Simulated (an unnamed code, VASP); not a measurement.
# Cross-check of GaSe between VASP and the unnamed code, part 2 of 2

One calculation is typed for both programs; each brings its own data sets and cutoff. How far apart do they land?

VASP 6.6.1 and the unnamed code.

So far: Set-up; VASP: G0W0 gap, PBE.

The database entry behind the starting cell differs from later determinations by our own check (a about 0.4 % short), so it need not match the best structure at ambient conditions.

## 3. The unnamed code: G0W0 gap, PBE

Level of this step: the unnamed code beside VASP: G0W0 on Kohn-Sham DFT, plane waves, PBE, G0W0 (unnamed code).

The unnamed code runs on its default PAW (the set named soft_2) files.

The same cell, functional and mesh now go to the unnamed code, which takes its cutoff from its data sets.

Contents of input.yaml:

```yaml
crystal:
  lattice:
    - [3.742, 0.0, 0.0]
    - [-1.871, 3.240667061, 0.0]
    - [0.0, 0.0, 15.919]
  atoms:
    - { symbol: Ga, position: [0.3333333333, 0.6666666667, 0.177] }
    - { symbol: Ga, position: [0.6666666667, 0.3333333333, 0.677] }
    - { symbol: Ga, position: [0.3333333333, 0.6666666667, 0.323] }
    - { symbol: Ga, position: [0.6666666667, 0.3333333333, 0.823] }
    - { symbol: Se, position: [0.3333333333, 0.6666666667, 0.6] }
    - { symbol: Se, position: [0.6666666667, 0.3333333333, 0.1] }
    - { symbol: Se, position: [0.3333333333, 0.6666666667, 0.9] }
    - { symbol: Se, position: [0.6666666667, 0.3333333333, 0.4] }
hamiltonian:
  xc: pbe
  pseudopotentials: { kind: paw }
kpoints:
  mp_grid: { grid: [6, 6, 1] }
scf:
  occupations: { method: fixed }
gw:
  n_empty_bands: 402
  ecut_chi: 100.0
  qp_bands: [v2, c2]
  qp_kpoints: band_edges
  screening: { model: contour_deformation }
```

Run with:

```console
$ dft run input.yaml --threads 4 --pin off --max-ram 9216MiB --backend cpu --events-out ev --progress --plain --runs-dir out
```

Numbers of over 12 decimals in the logs are rounded to 6 here.

Output:

```text
Engine: dft, x86_64-unknown-linux-gnu
Pseudopotentials: kind: paw
Pseudopotential: Ga, paw, valence charge 13, recommended cutoff 420 eV (normal), Ga.paw
Pseudopotential: Se, paw, valence charge 16, recommended cutoff 420 eV (normal), Se.paw
Functional definition: PBE
  parameter kappa = 0.804
  parameter beta = 0.066725
  exchange = pbe_x(kappa = kappa, mu = beta*pi^2/3)
  correlation = pbe_c(beta = beta)
Crystal: 8 atoms, lattice volume = 193.043 Å³
Basis set: ecut = 420 eV, 3797 PW (Γ)
Bands: 70, of which v1, the nominal top of the filled ones, is band 58 counted from 1 (57 counted from 0)
Symmetry: 24 space group operations
Space group: P63/mmc (ITA 194), of the structure as read, at distance tolerance 5.8e-5 Å
k-points: 7 of 36
Non-local potential: Ga, projectors of the file, l = 0: 2, l = 1: 2, l = 2: 3, l = 3: 1
Non-local potential: Se, projectors of the file, l = 0: 2, l = 1: 2, l = 2: 3, l = 3: 1
PAW form: soft (Blöchl's): semilocal exchange-correlation on the pseudo side does not see the compensation charge
PAW one-centre angular grid: Ga, 590 points (default); XC on 64 Gauss nodes
PAW one-centre angular grid: Se, 590 points (default); XC on 64 Gauss nodes
Initial density: superposition of atomic densities (neutral atoms: chi_scale 0, normalization atom), corrected by the library's trained network
Initial wavefunctions: pseudopotential atomic-orbital guess
Functional: x = pbe(κ = 0.804, μ = 0.219515), c = pbe(β = 0.066725)
SCF iter   1: F=—  HF=-37012.803569 eV  |F-HF|=—  |Δ(HF+E_count)|=         —  Δρ=1.38e-3  dr2=4.37e-3  ethr=1.77e-3  ⟨swp⟩=4.6  Hψ=1643  notcnv=0  defer=65
preconditioner: auto → Resta (q_TF=auto, 2.506 Å⁻¹)  ε∞=3.5  [insulator: Δε(μ)=1.216 eV  Ē_g=14.643 eV  n_scr=66 (ndim 8)  ℏωp=23.3 eV  f_vac=0.088  ε∞_Penn≈3.5]
SCF iter   2: F=—  HF=-37012.803067 eV  |F-HF|=—  |Δ(HF+E_count)|=   5.02e-4  Δρ=7.51e-4  dr2=8.07e-4  ethr=3.77e-6  ⟨swp⟩=2.0  Hψ=986  notcnv=0  defer=70
SCF iter   3: F=—  HF=-37012.803281 eV  |F-HF|=—  |Δ(HF+E_count)|=   2.14e-4  Δρ=2.22e-4  dr2=1.27e-4  ethr=6.96e-7  ⟨swp⟩=2.0  Hψ=865  notcnv=0  defer=70
SCF iter   4: F=—  HF=-37012.803285 eV  |F-HF|=—  |Δ(HF+E_count)|=   4.34e-6  Δρ=6.40e-5  dr2=7.42e-6  ethr=1.10e-7  ⟨swp⟩=2.0  Hψ=851  notcnv=0  defer=45
SCF iter   5: F=—  HF=-37012.803295 eV  |F-HF|=—  |Δ(HF+E_count)|=   9.64e-6  Δρ=2.86e-5  dr2=1.30e-6  ethr=6.39e-9  ⟨swp⟩=2.0  Hψ=851  notcnv=0  defer=45
SCF iter   6: F=—  HF=-37012.803295 eV  |F-HF|=—  |Δ(HF+E_count)|=   6.07e-8  Δρ=1.37e-5  dr2=4.29e-7  ethr=1.12e-9  ⟨swp⟩=2.0  Hψ=851  notcnv=0  defer=45
SCF iter   7: F=-37012.803296 eV  HF=-37012.803296 eV  |F-HF|=5.82e-8  |Δ(HF+E_count)|=   4.44e-7  Δρ=3.68e-6  dr2=3.80e-8  ethr=8.62e-11  ⟨swp⟩=7.0  Hψ=2009  notcnv=0
SCF 1 converged in 7 iterations: F = -37012.803296 eV  dr2 = 3.80e-8
  greatest PAW one-centre occupation: 1.000 electrons in one spin orbital (limit 2), on the Se atom at site 6 (counted from 0), in its partial waves of l = 2
NSCF: frozen V_eff on 7 k-points
G₀W₀ screening: q 1/7
G₀W₀ screening: q 2/7 (q-point 6)
G₀W₀ screening: q 3/7 (q-point 2)
G₀W₀ screening: q 4/7 (q-point 3)
G₀W₀ screening: q 5/7
G₀W₀ screening: q 6/7 (q-point 4)
G₀W₀ screening: q 7/7
G₀W₀ self-energy: k 1/6
G₀W₀ self-energy: k 2/6
G₀W₀ self-energy: k 3/6
G₀W₀ self-energy: k 4/6
G₀W₀ self-energy: k 5/6
G₀W₀ self-energy: k 6/6
NSCF: frozen V_eff on 1 k-points
NSCF: frozen V_eff on 1 k-points
[...]
SCF converged after 7 iterations
Free energy (F): -37012.803296 eV
Harris-Foulkes:  -37012.803296 eV  (|F-HF|=5.82e-8)
Internal energy: -37012.803296 eV  (E = F + TS)
E sigma→0 (E₀):  -37012.803296 eV
Fermi energy:    7.414633 eV
--- Per-component energies (eV) ---
  E_band       = -1841.912912
  E_kinetic    = 937.225468
  E_local      = -18706.323391  (includes V_loc(G=0)·N_el)
  E_nonlocal   = -685.383565
  E_hartree    = 9001.443448
  E_xc         = -693.828461
  E_vxc        = -625.261018  (∫ρ·V_xc dr)
  E_paw        = -15598.193369  (= ΣΔE_a)
  E_vpaw       = -765.047988  (= ΣTr[D̂ρ^β])
  E_aug_tail   = -0.002839  (compensation charges beyond the density's cutoff)
  E_ewald      = -11267.740585
  E_smearing   = -0.000000  (= −TS)
  E_closure    = 0.000000  (closes the sum)
  Σ components = -37012.803296   (vs F -37012.803296, Δ=0.00e0)
--- Band table (eV; the first three rows and the last of 7) ---
  k-point 0: bands = [... 54 lower, 6.3693, 6.5103, 6.5103, 7.4146, 8.6277, 9.6476, 9.9227, 9.9996, ... 8 higher]
  k-point 1: bands = [... 54 lower, 5.9794, 6.1622, 6.1901, 7.1028, 9.9121, 9.9692, 10.2520, 10.3147, ... 8 higher]
  k-point 2: bands = [... 54 lower, 5.3698, 5.5844, 5.9159, 6.0501, 8.8338, 9.3222, 9.5523, 9.8161, ... 8 higher]
  k-point 6: bands = [... 54 lower, 5.0995, 5.0995, 5.2586, 5.2586, 8.7612, 9.3640, 10.2668, 10.2668, ... 8 higher]
--- G₀W₀: contour deformation, 7 samples at zero and on the imaginary axis and 1 off it, 36 q-points, 402 empty bands' worth ---
  eigenvalues of the whole cell's RPA ε∞ on this k-mesh (on a slab, of 1 + 4πα/V) = 8.0031, 8.7100, 8.7100; static W/v taken at q = 0 is 0.118950
  gw.qp_kpoints: band_edges: 6 of 7 stored k-points solved, in 1 pass; an edge of the gap read off the rows below is read off those points alone
    valence top: of the k-points left out ik 5 came nearest to being solved in a further pass, in band 58 (counted from 1, as in the quasiparticle table): it holds the edge there only if its correction is more favourable than any solved in that band by at least 1.675 eV; those differ by 0.111 eV
    conduction bottom: of the k-points left out ik 5 came nearest to being solved in a further pass, in band 59 (counted from 1, as in the quasiparticle table): it holds the edge there only if its correction is more favourable than any solved in that band by at least 0.640 eV; those differ by 0.470 eV
    ik  band        ε_KS         Σx   Σc(E_QP)       V_xc       Z   E_QP_lin       E_QP  E_QP is
     0    57      6.5103   -18.3224     1.6931   -16.0983  0.7599     5.9731     5.9794  root
     0    58      7.4146   -17.3458     1.3770   -15.4413  0.7628     6.8815     6.8872  root
     0    59      8.6277   -10.5264    -3.6427   -14.6315  0.7848     9.0940     9.0901  root
     0    60      9.6476   -10.7406    -3.7695   -14.9700  0.7752    10.1118    10.1074  root
     1    57      6.1901   -16.2297     1.6594   -13.9434  0.7574     5.5533     5.5632  root
     1    58      7.1028   -17.1992     1.4377   -15.2208  0.7617     6.5559     6.5622  root
     1    59      9.9121   -10.9553    -3.8420   -15.2920  0.7715    10.4122    10.4068  root
     1    60      9.9692    -7.7696    -3.9036   -11.9257  0.7802    10.2229    10.2217  root
     2    57      5.9159   -16.1982     1.6548   -13.9433  0.7548     5.3064     5.3159  root
     2    58      6.0501   -16.5749     1.6992   -14.2619  0.7554     5.4270     5.4363  root
     2    59      8.8338    -7.5634    -3.5346   -11.2197  0.7869     8.9558     8.9555  root
     2    60      9.3222    -9.6402    -3.6898   -13.7146  0.7783     9.7097     9.7069  root
     3    57      5.3380   -17.7979     2.0737   -15.1096  0.7485     4.7130     4.7233  root
     3    58      5.4977   -16.1736     1.8084   -13.7268  0.7521     4.8483     4.8593  root
     3    59      8.6676    -9.2818    -3.5374   -13.1511  0.7837     9.0014     8.9995  root
     3    60      8.7250    -8.1220    -3.4155   -11.6307  0.7849     8.8183     8.8181  root
     4    57      6.2480   -16.5853     1.6520   -14.3201  0.7578     5.6255     5.6348  root
     4    58      6.4393   -16.8023     1.5994   -14.6243  0.7577     5.8526     5.8607  root
     4    59      9.8797    -8.1161    -3.7276   -12.0252  0.7766    10.0619    10.0613  root
     4    60     10.2425   -10.6982    -3.9803   -15.1974  0.7647    10.7678    10.7613  root
     6    57      5.2586   -17.1684     2.2885   -14.2521  0.7347     4.6176     4.6308  root
     6    58      5.2586   -17.1684     2.2885   -14.2521  0.7347     4.6176     4.6308  root
     6    59      8.7612    -6.9862    -3.3990   -10.4102  0.7859     8.7861     8.7861  root
     6    60      9.3640    -7.8013    -3.5475   -11.4351  0.7782     9.4505     9.4503  root
```

Wall time 2 min (4 threads of Intel Xeon Platinum 8488C (Sapphire Rapids), shared host); peak memory 2.2 GiB; 7.2 min of CPU time.

## 4. Differences

Known differences besides the potentials themselves: the two programs' PAW sets differ in cores and partial waves; the data sets hold 116 valence electrons in the unnamed code (default PAW (the set named soft_2) files) and 76 in VASP; the cutoff is 420 eV in the unnamed code and 430 eV in VASP; VASP leaves aspherical gradient terms in its spheres out (LASPH is not set), the unnamed code keeps them; the unnamed code integrates over frequency by contour deformation, VASP on a grid of NOMEGA points. Total energies have different zeros and are not compared.

Both answers:

| quantity | unnamed code | VASP | difference |
| --- | --- | --- | --- |
| G0W0 gap on the mesh (eV) | 1.90 | 1.89 | +0.02 |
| PBE gap under it (eV) | 1.21 | 1.18 | +0.03 |

## 5. Results

```yaml
difference_in_g0w0_gap_on_the_mesh_g0w0_gap_pbe: 0.018 eV
```

The difference in G0W0 gap on the mesh is 0.018 eV (G0W0 gap, PBE), within the 0.15 eV picked in this series as the mark of a large difference. Such differences can come from data sets, numerical settings and the points named under the comparisons, not from the functional's error against experiment.

[Lines on the potential files, build, host, timing and source positions are cut from VASP's logs without a mark.]

[Logs are printed without paths, hosts, clocks, repeated set-up lines and the standing remarks that a program may print on its own settings, such as how far it seeks lower states.]

[Hosts, paths, dates, database ids (printed as entryN), source tags and the programs' standing remarks are cut or masked in the printed files.]
